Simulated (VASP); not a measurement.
# A slab model of Cr2C(OH)2 MXene monolayer, part 2 of 2

Aim: model Cr2C(OH)2 MXene monolayer by a slab and find how far its highest filled level lies below the vacuum.

VASP 6.6.1; PBEsol with D3(BJ), spin-polarised from a ferromagnetic start; plane waves and PAW (H, O, Cr, C).

Still holding for the runs below: The magnetic state follows from one typed start and may not be the lowest.

So far. Step 3 (Vacuum level and density of states): The vacuum level lies 1.78 eV above the Fermi level at the upper face; both faces agree, as the slab has next to no dipole. Step 4 (The slab in a field, field -0.1): Energy at zero smearing: -52.61949 eV.

**5. The slab in a field, field 0.1**

INCAR

```
SYSTEM = Cr2H2CO2
PREC = Normal
ENCUT = 520
EDIFF = 1E-06
NELM = 120
ISMEAR = -1
SIGMA = 0.05
LREAL = .FALSE.
ALGO = Fast
GGA = PS
IVDW = 12
NBANDS = 25
ISPIN = 2
MAGMOM = 0 0 0 0 3 3 0
LMAXMIX = 4
LORBIT = 11
LWAVE = .FALSE.
LCHARG = .FALSE.
KPAR = 2
IDIPOL = 3
LDIPOL = .TRUE.
DIPOL = 0.5 0.5 0.5
EFIELD = 0.1
LVHAR = .TRUE.
```

POSCAR

```
Cr2H2CO2
1.0
    2.9699236311      0.0000000000      0.0000000000
   -1.4849618155      2.5720293118      0.0000000000
    0.0000000000      0.0000000000     24.1687888490
H O Cr C
2 2 2 1
Direct
    0.3333333333      0.6666666667      0.3681179547
    0.6666666667      0.3333333333      0.6318820453
    0.3333333333      0.6666666667      0.4085728885
    0.6666666667      0.3333333333      0.5914271115
    0.6666666667      0.3333333333      0.4590768372
    0.3333333333      0.6666666667      0.5409231628
    0.0000000000      0.0000000000      0.5000000000
```

KPOINTS

```
Automatic mesh
0
Gamma
12 12 1
0 0 0
```

PAW data sets: H, O, Cr and C (PBE family, release 64).

Run with:

```bash
$ mpirun -np 2 vasp_std
```

The job ended after 3.9 min (2 MPI ranks of AMD EPYC 7R43, shared host; peak memory 0.65 GiB; 7.8 min of CPU time).

This step gave:

```
dipole moment : 0, 0, 0.05008 e·Å
```

The planar average of the electrostatic potential oscillates, so the rows of the table below give means over windows of 1 Å about each position, cut where the curve ends. Its maxima inside the range that stand out by 2 % of the span (Å: eV): 0.3: 2.39, 9.2: 0.0673, 10.4: -5.50, 11.5: -9.42, 12.1: -9.79, 12.7: -9.42, 13.7: -5.49, 14.9: 0.11, 17.9: 1.74. Its minima: 8.8: -0.667, 10.0: -6.67, 11.1: -9.82, 11.8: -10.6, 12.3: -10.6, 13.0: -9.82, 14.2: -6.65, 15.3: -0.608, 23.8: 1.23.

Zero at the Fermi level. Planar average of the electrostatic potential against height; means over each step:

```
height (Å)  planar average of the electrostatic potential (eV)
         0                                                2.24
         1                                                2.33
         2                                                2.23
         3                                                2.13
         4                                                2.02
         5                                                1.92
         6                                                1.80
         7                                                1.63
         8                                                1.06
         9                                              -0.543
        10                                               -5.78
        11                                               -8.74
        12                                               -10.2
        13                                               -9.31
        14                                               -6.15
        15                                               -1.18
        16                                               0.896
        17                                                1.65
        18                                                1.73
        19                                                1.69
        20                                                1.61
        21                                                1.51
        22                                                1.41
        23                                                1.31
        24                                                1.29
```

Energy at zero smearing: -52.61949 eV.

**6. Derived quantities**

This step: slab, PBEsol + D3(BJ); plane waves and PAW (VASP 6.6.1).

This step runs nothing: it gathers the runs above.

This step gave:

```
polarisability per area of the slab or monolayer : 0.9441 Å
```

VASP counts both for electrons: a positive EFIELD is a field along -c, and a positive dipole, in electrons times A, points along -c. Field, by row:

```
EFIELD (eV/Å)  dipole along z (e Å)  energy change (eV)
         -0.1              -0.05009           -0.002523
            0                     0                   0
          0.1               0.05008           -0.002523
```

The polarisability is the slope of the dipole against the field, as a volume for each unit of area.

**7. Slab, other settings: k = [10, 10, 1]**

This step: PBEsol with D3(BJ), spin-polarised from a ferromagnetic start; plane waves and PAW (H, O, Cr, C) (VASP 6.6.1).

The run is repeated with some settings moved, to see what they change.

INCAR: that of step 5 with these lines changed.

```diff
@@ -22,3 +22,3 @@
 DIPOL = 0.5 0.5 0.5
-EFIELD = 0.1
 LVHAR = .TRUE.
+LVACPOTAV = .TRUE.
```

POSCAR is that of step 5.

KPOINTS

```
Automatic mesh
0
Gamma
10 10 1
0 0 0
```

Run with:

```bash
$ mpirun -np 2 vasp_std
```

The job ended after 2.5 min (2 MPI ranks; peak memory 0.57 GiB; 5 min of CPU time).

This step gave:

```
electronic cycles                                 : 40
free energy (TOTEN)                               : -52.6383 eV
energy at zero smearing                           : -52.6082 eV
Fermi energy                                      : 0.5489 eV
moment of the cell, from the last line of the log : 2.981 μB
dipole moment                                     : 0, 0, 0 e·Å
vacuum levels                                     : 2.323, 2.323 eV
work functions of the upper and lower face        : 1.774, 1.774 eV
```

Spin moment in the PAW sphere by atom:

```
atom  spin moment in the PAW sphere (μB)
  H1                                0.01
  H2                                0.01
  O3                                0.00
  O4                                0.00
 Cr5                                1.47
 Cr6                                1.47
  C7                               -0.11
```

Force by atom:

```
atom  x (eV/Å)  y (eV/Å)  z (eV/Å)   size
  H1     0.000     0.000    -0.006  0.006
  H2     0.000     0.000     0.006  0.006
  O3     0.000     0.000    -0.004  0.004
  O4     0.000     0.000     0.004  0.004
 Cr5     0.000     0.000     0.202  0.202
 Cr6     0.000     0.000    -0.202  0.202
  C7     0.000     0.000     0.000  0.000
```

Settings moved on purpose: k = [10, 10, 1].

Against the run that it repeats, NBANDS also differs.

The two runs compared:

```
                                              quantity  this run  the run it repeats  difference
                          energy at zero smearing (eV)   -52.608             -52.617     0.00875
                              free energy (TOTEN) (eV)   -52.638             -52.644     0.00587
                                     Fermi energy (eV)    0.5489              0.5575    -0.00860
moment of the cell, from the last line of the log (μB)    2.9811              3.1959      -0.215
                                     electronic cycles        40                  39           1
```

The two runs differ clearly in the moment of the cell, from the last line of the log: 2.98 μB against 3.20 μB.

The total energy moves by 1.3 meV an atom.

**8. Summary of results**

| Property | Result |
| --- | --- |
| work function of the clean slab | 1.78 eV |
| polarisability per area of the slab or monolayer | 0.944 Å |

The work function is 1.78 eV at both faces. The atom that ends on top (H) moved outwards by 0.10 Å, counted from the mean of all atoms. The largest moment is 1.58 μB.

**A fault in the set-up: LASPH was left off**

The input of the single point in step 7 doesn't set LASPH, which is off by default. Inside the PAW spheres, exchange and correlation then miss part of what the density's non-spherical shape contributes. That usually matters most for d and f shells, such as those of Cr, and VASP doesn't warn of it.

The log of the same run has this warning:

```text
 -----------------------------------------------------------------------------
|                                                                             |
|           W    W    AA    RRRRR   N    N  II  N    N   GGGG   !!!           |
|           W    W   A  A   R    R  NN   N  II  NN   N  G    G  !!!           |
|           W    W  A    A  R    R  N N  N  II  N N  N  G       !!!           |
|           W WW W  AAAAAA  RRRRR   N  N N  II  N  N N  G  GGG   !            |
|           WW  WW  A    A  R   R   N   NN  II  N   NN  G    G                |
|           W    W  A    A  R    R  N    N  II  N    N   GGGG   !!!           |
|                                                                             |
|     Did not find any points to average over, which means that no vacuum     |
|     field-free region was found. Please increase the size of  your cell     |
|     in the dimension of the dipole correction to obtain accurate            |
|     workfunction values.                                                    |
|                                                                             |
 -----------------------------------------------------------------------------
```

Levels are measured from the potential in the vacuum, so it has to be flat there. Widening the vacuum shows whether it was wide enough.

The rerun turns LASPH on and has 16 Å more vacuum, with the slab unchanged. Its thresholds are tighter too, and the first input is also run with tightened thresholds, to tell their effect from the setting's. Gentler mixing helps it to converge. Changes to INCAR:

```diff
-EDIFF = 1E-06
+EDIFF = 1E-08
-NELM = 120
+NELM = 500
-ALGO = Fast
+ALGO = Normal
+AMIN = 0.01
+AMIX = 0.1
+BMIX = 1
+AMIX_MAG = 0.4
+BMIX_MAG = 1
+LASPH = .TRUE.
```

Started by `mpirun -np 2 vasp_std`, it ends with:

```text
DAV:  71    -0.519276372843E+02   -0.16041E-06   -0.12083E-09  1284   0.225E-04    0.621E-05
DAV:  72    -0.519276375530E+02   -0.26863E-06   -0.50246E-09  1238   0.214E-04    0.476E-05
DAV:  73    -0.519276375600E+02   -0.70804E-08   -0.21384E-09  1354   0.144E-04
```

The runs side by side:

| run | LASPH | cell height (Å) | moment of the cell (μB) | largest atomic moment (μB) | work function, upper face (eV) | wall time |
| --- | --- | --- | --- | --- | --- | --- |
| first run | off | 24.2 | 2.981 | 1.472 | 1.774 | 2.5 min |
| tighter thresholds and a steadier solver | off | 24.2 | 2.981 | 1.472 | 1.774 | 3.5 min |
| test | on | 32.2 | 3.062 | 1.511 | 1.779 | 5.4 min |
| rerun | on | 40.2 | 3.062 | 1.511 | 1.786 | 6.2 min |

The last step of the series changes these results by at most 0.001 μB and 0.007 eV, which is about how well the rerun is converged in these settings. The rerun's log still has the warning on the vacuum. The first run was on 2 MPI ranks of AMD EPYC 7R43 (Zen 3), shared host. The new runs used another build of VASP 6.6.1, on 2 MPI ranks of AMD EPYC (Zen 4) in a virtual machine, shared host.

The same test was made on these other runs of the study:

| run | quantity | first | rerun | wall time, on various hosts |
| --- | --- | --- | --- | --- |
| PBEsol with D3(BJ) density-of-states run | largest atomic moment (μB) | 1.576 | 1.584 | 6.9 min (2 ranks) → 5 min (4 ranks) |

The moment of the cell goes from 2.981 to 3.062 μB (+2.7 %). These values supersede the first ones. Other numbers and conclusions that rest on the first run may be off too.

[Lines on the potential files, build, host, timing and source positions are cut from VASP's logs without a mark.]

[Logs are printed without paths, hosts, clocks, repeated set-up lines and the standing remarks that a program may print on its own settings, such as how far it seeks lower states.]

[Hosts, paths, dates, database ids (printed as entryN), source tags and the programs' standing remarks are cut or masked in the printed files.]

[Runs that stopped without an error message from VASP are left out.]

[In band tables of VASP the shares of atoms and orbitals are scaled to a sum of 1 inside the atoms' spheres.]
